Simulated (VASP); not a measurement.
# Li3Re5 (I4/mmm) in VASP: notebook, part 2 of 2

VASP 6.6.1.

### 5 Relaxation of volume and atoms at fixed shape, PBEsol

This run uses another cell than the first one, of 17.09 Å³/atom.

Input file INCAR:

```
SYSTEM = Li3Re5
PREC = Accurate ; ENCUT = 750
EDIFF = 1E-7 ; ISMEAR = -1
SIGMA = 0.05 ; LREAL = .False.
LASPH = .True. ; NELM = 120
ALGO = Normal ; ISIF = 8
LWAVE = .False. ; LCHARG = .False.
GGA = PS ; IBRION = 2
NSW = 60 ; EDIFFG = -0.02
GGA_COMPAT = .False. ; NELMIN = 4
```

Input file KPOINTS:

```
regular mesh
0
Gamma
  4 4 4
  0 0 0
```

Input file POSCAR:

```
Li3Re5
1.0
    0.0000000000      4.0887500000      4.0887500000
    4.0887500000      0.0000000000      4.0887500000
    4.0887500000      4.0887500000      0.0000000000
Re Li
5 3
Direct
    0.0000000000      0.0000000000      0.0000000000
    0.0000000000      0.5000000000      0.0000000000
    0.0000000000      0.5000000000      0.5000000000
    0.5000000000      0.0000000000      0.5000000000
    0.5000000000      0.5000000000      0.5000000000
    0.0000000000      0.0000000000      0.5000000000
    0.5000000000      0.0000000000      0.0000000000
    0.5000000000      0.5000000000      0.0000000000
```

Potentials or basis: VASP PAW PBE potentials, release 64 (Re, Li_sv).

The run is started by

```bash
cat potpaw_PBE.64/Re/POTCAR potpaw_PBE.64/Li_sv/POTCAR > POTCAR
mpirun -np 1 vasp_std > vasp.out
```

OUTCAR:

```text
SYSTEM = Li3Re5
   PREC = Accurate
   ENCUT = 750
   EDIFF = 1E-7
   ISMEAR = -1
   LREAL = .False.
   LASPH = .True.
   NELM = 120
   ISIF = 8
   GGA = PS
   IBRION = 2
   NSW = 60
   EDIFFG = -0.02
   NELMIN = 4

 ion  position               nearest neighbor table
   1  0.000  0.000  0.000-   2 2.89   6 2.89   7 2.89   3 2.89   4 2.89   6 2.89   2 2.89   3 2.89
                             8 2.89   4 2.89   7 2.89   8 2.89
   2  0.000  0.500  0.000-   1 2.89   3 2.89   8 2.89   3 2.89   5 2.89   6 2.89   1 2.89   6 2.89
                             7 2.89   5 2.89   7 2.89   8 2.89
   3  0.000  0.500  0.500-   2 2.89   5 2.89   6 2.89   1 2.89   2 2.89   8 2.89   1 2.89   4 2.89
                             6 2.89   4 2.89   5 2.89   8 2.89
   4  0.500  0.000  0.500-   5 2.89   6 2.89   7 2.89   1 2.89   7 2.89   8 2.89   3 2.89   5 2.89
                             8 2.89   1 2.89   3 2.89   6 2.89
   5  0.500  0.500  0.500-   3 2.89   4 2.89   8 2.89   2 2.89   7 2.89   8 2.89   4 2.89   6 2.89
                             7 2.89   2 2.89   3 2.89   6 2.89
   6  0.000  0.000  0.500-   1 2.89   3 2.89   4 2.89   1 2.89   2 2.89   2 2.89   3 2.89   5 2.89
                             4 2.89   5 2.89
   7  0.500  0.000  0.000-   1 2.89   4 2.89   4 2.89   5 2.89   2 2.89   5 2.89   1 2.89   2 2.89

   8  0.500  0.500  0.000-   2 2.89   5 2.89   3 2.89   4 2.89   5 2.89   1 2.89   4 2.89   1 2.89
                             2 2.89   3 2.89

  LATTYP: Found a face centered cubic cell.
 ALAT       =     8.1775000000

[... 174 lines left out ...]

 number of electron      44.0000007 magnetization

 Free energy of the ion-electron system (eV)
  ---------------------------------------------------
  ext. energy  EPLUGINS =         0.00000000
  ---------------------------------------------------
  free energy    TOTEN  =       -64.92006902 eV

  energy without entropy =      -64.85284785  energy(sigma->0) =      -64.88645844

------------------------ aborting loop EDIFF was not reached (unconverged)  ----------------------------

  FORCE on cell =-STRESS in cart. coord.  units (eV):
  Direction    XX          YY          ZZ          XY          YZ          ZX
  --------------------------------------------------------------------------------------
  -------------------------------------------------------------------------------------
  Total      -31.8494118    -18.3360457    -31.8494118     -0.0000000      0.0000000      0.0000000
  in kB     -373.2590371   -214.8892040   -373.2590371     -0.0000000      0.0000000      0.0000000
  external PRESSURE =    -320.4690928 kB  Pullay stress =       0.0000000 kB
[... 155 lines left out ...]
--------------------------------------- Ionic step        5  -------------------------------------------

 number of electron      43.9999998 magnetization

 Free energy of the ion-electron system (eV)
  ---------------------------------------------------
  ext. energy  EPLUGINS =         0.00000000
  ---------------------------------------------------
  free energy    TOTEN  =       -68.71682955 eV

  energy without entropy =      -68.65881973  energy(sigma->0) =      -68.68782464

 E-fermi :   6.2486     XC(G=0): -12.3330

 val. band max:        6.2342174815   @ k =   0.0000   0.0000   0.0000
 cond. band min:       6.2550812695   @ k =   0.2500   0.0000   0.5000
 fundamental gap:      0.0208637880
 Fermi energy:         6.2486392351

 k-point     1 :       0.0000    0.0000    0.0000
  band No.  band energies     occupation
      1     -37.9052      2.00000
      2     -37.5893      2.00000
      3     -37.5890      2.00000
      4      -2.7202      2.00000
      5      -0.0663      2.00000
      6       0.2881      2.00000
[... 414 lines left out ...]
  FREE ENERGIE OF THE ION-ELECTRON SYSTEM (eV)
  ---------------------------------------------------
  free  energy   TOTEN  =       -68.7168295504 eV

  energy  without entropy=      -68.6588197300  energy(sigma->0) =      -68.68782464

 reached required accuracy - stopping structural energy minimisation
```

OSZICAR:

```text
N       E                     dE             d eps       ncg     rms          rms(c)
DAV:   1     0.607033936802E+03    0.60703E+03   -0.19739E+04  1070   0.231E+03
DAV:   2     0.494862619640E+02   -0.55755E+03   -0.54134E+03  1189   0.145E+03
DAV:   3    -0.441295281232E+02   -0.93616E+02   -0.89046E+02  1367   0.675E+02
[... 201 lines left out ...]
DAV:   3    -0.687168298970E+02    0.58014E-03   -0.30753E-03  1219   0.117E+00    0.142E-01
DAV:   4    -0.687168394108E+02   -0.95137E-05   -0.38766E-04  1304   0.322E-01    0.676E-02
DAV:   5    -0.687168291097E+02    0.10301E-04   -0.96344E-05  1339   0.168E-01    0.276E-02
DAV:   6    -0.687168297332E+02   -0.62351E-06   -0.38794E-05  1371   0.999E-02    0.882E-03
DAV:   7    -0.687168295125E+02    0.22070E-06   -0.76539E-06  1348   0.286E-02    0.491E-03
DAV:   8    -0.687168295504E+02   -0.37863E-07   -0.81786E-07   675   0.157E-02
   5 F= -.68716830E+02 E0= -.68687825E+02  d E =-.379676E+01
```

CONTCAR:

```text
Li3Re5
   1.00000000000000
     0.0000000000000000    3.7628701361487078    3.7628701361487078
     3.7628701361487078    0.0000000000000000    3.7628701361487078
     3.7628701361487078    3.7628701361487078    0.0000000000000000
  Re              Li
     5     3
Direct
     0.0000000000000000    0.0000000000000000    0.0000000000000000
     0.0000000000000000    0.5000000000000000    0.0000000000000000
     0.0000000000000000    0.5000000000000000    0.5000000000000000
     0.5000000000000000    0.0000000000000000    0.5000000000000000
     0.5000000000000000    0.5000000000000000    0.5000000000000000
     0.0000000000000000    0.0000000000000000    0.5000000000000000
     0.5000000000000000    0.0000000000000000    0.0000000000000000
     0.5000000000000000    0.5000000000000000    0.0000000000000000

  0.00000000E+00  0.00000000E+00  0.00000000E+00
  0.00000000E+00  0.00000000E+00  0.00000000E+00
  0.00000000E+00  0.00000000E+00  0.00000000E+00
  0.00000000E+00  0.00000000E+00  0.00000000E+00
  0.00000000E+00  0.00000000E+00  0.00000000E+00
  0.00000000E+00  0.00000000E+00  0.00000000E+00
  0.00000000E+00  0.00000000E+00  0.00000000E+00
  0.00000000E+00  0.00000000E+00  0.00000000E+00
```

It took 31 min on 1 thread of Intel Xeon Platinum 8488C (Sapphire Rapids), shared host; peak memory 0.47 GiB.

Results:

```yaml
Free_energy: -68.7168 eV
Relaxed_volume: 13.32 Å³/atom
Relaxed_cell: a = 5.322 Å, b = 5.322 Å, c = 5.322 Å, α = 60.00°, β = 60.00°, γ = 60.00°
Space_group_after_relaxing_to_0.1_Å: I4/mmm (No. 139)
Pressure_after_relaxing: 0.0 GPa
```

Stress tensor (GPa, compression positive):
```
-5.22  0.00  0.00
 0.00 10.44  0.00
 0.00  0.00 -5.22
```

Final structure:
```
Re Li
1.0
     0.00000    3.76287    3.76287
     3.76287    0.00000    3.76287
     3.76287    3.76287    0.00000
Re Li
5 3
Direct
  0.00000 0.00000 0.00000
  0.00000 0.50000 0.00000
  0.00000 0.50000 0.50000
  0.50000 0.00000 0.50000
  0.50000 0.50000 0.50000
  0.00000 0.00000 0.50000
  0.50000 0.00000 0.00000
  0.50000 0.50000 0.00000
```

Levels at points of the mesh, in eV from the Fermi level:
| k point | band 18 | band 19 | band 20 | band 21 | band 22 | band 23 | band 24 | band 25 | band 26 | band 27 |
| --- | --- | --- | --- | --- | --- | --- | --- | --- | --- | --- |
| (0.00, 0.00, 0.00) | -0.06 | -0.01 | -0.01 | 0.05 | 0.23 | 0.58 | 0.86 | 1.07 | 1.07 | 1.38 |
| (0.50, 0.00, 0.00) | -1.99 | -1.93 | -1.83 | -1.12 | -0.57 | 0.45 | 0.73 | 0.87 | 0.97 | 1.11 |
| (0.50, 0.50, 0.00) | -1.73 | -1.73 | -1.73 | -1.69 | -0.74 | -0.54 | -0.39 | -0.18 | -0.16 | -0.03 |
| (0.50, 0.00, 0.50) | -1.99 | -1.99 | -1.73 | -0.93 | -0.29 | -0.29 | 0.72 | 0.72 | 0.90 | 1.02 |

Caveat: the volume moved by over 15 % at a fixed basis, so the end points are rough; the highest band isn't always empty, so the run may have too few bands; the PAW data sets were made with another functional, which shifts forces and pressure a little; spin-orbit coupling is left out, which moves the levels of the heavy elements.

### 6 Summary

| task | cell | gap on the mesh (eV) | pressure (GPa) | relaxed volume (Å³/atom) |
| --- | --- | --- | --- | --- |
| single point | a = 5.322 Å, angles 60.0°, 8 atoms, atomic positions A | none | -0.1 | - |
| single point | a = 5.322 Å, angles 60.0°, 8 atoms, atomic positions B | none | -0.1 | - |
| relaxation of volume and atoms at fixed shape | relaxed from a = 5.782 Å, angles 60.0°, 8 atoms, atomic positions A | - | 0.0 | 13.32 |
| relaxation of volume and atoms at fixed shape | relaxed from a = 5.782 Å, angles 60.0°, 8 atoms, atomic positions B | - | 0.0 | 13.32 |

Alike in all rows: level PBEsol; potentials or basis VASP PAW PBE potentials, release 64 (Re, Li_sv); no spin polarisation; k mesh 4 × 4 × 4; cutoff (eV) 750; smearing fermi-dirac 0.05 eV.

Caveats: some runs use coarse meshes; the PAW data sets were made with another functional, which shifts forces and pressure a little; spin-orbit coupling is left out, which moves the levels of the heavy elements; the volume moved by over 15 % at a fixed basis, so the end points are rough (at least some runs); the highest band isn't always empty, so the run may have too few bands (at least some runs).

Total energies depend on the potentials used, so only differences within one code and one set of settings carry meaning.

The gap in the log of VASP goes by the Fermi energy; the results here count the filled bands.

Checking the settings:

The output of some of the VASP runs behind these results holds a warning:

```
Your highest band is occupied at some k-points! Unless you are
performing a calculation for an insulator or semiconductor, without
unoccupied bands, you have included TOO FEW BANDS!! Please increase
the parameter NBANDS in file INCAR to ensure that the highest band
is unoccupied at all k-points. It is always recommended to include
a few unoccupied bands to accelerate the convergence of
molecular-dynamics runs (even for insulators or semiconductors),
since the presence of unoccupied bands improves wavefunction
prediction and helps to suppress 'band-crossings'.
```

With so few bands the highest one wasn't always empty. A run without an empty band can't tell whether further states should be occupied, and if they should, its results are off.

Each run in the table below was done again with the change shown and all else as before. The warning no longer appears. No other runs are compared here.

| run | change | quantity | first run | second run |
| --- | --- | --- | --- | --- |
| step 5: Li3Re5, PBEsol, 4×4×4 mesh | NBANDS default → 38 | relaxed volume per atom (Å³) | 13.32 | 13.32 |
| Li3Re5, PBEsol, 4×4×4 mesh; its input isn't in this part, but step 6 uses its results | NBANDS default → 38 | relaxed volume per atom (Å³) | 13.32 | 13.32 |

The values in the table hardly move, which could only be known by checking.

All runs used VASP 6.6.1, the later ones in a build with local bug fixes. The second runs took 13 min to 14 min each on one core of an Intel Xeon, on a shared host.
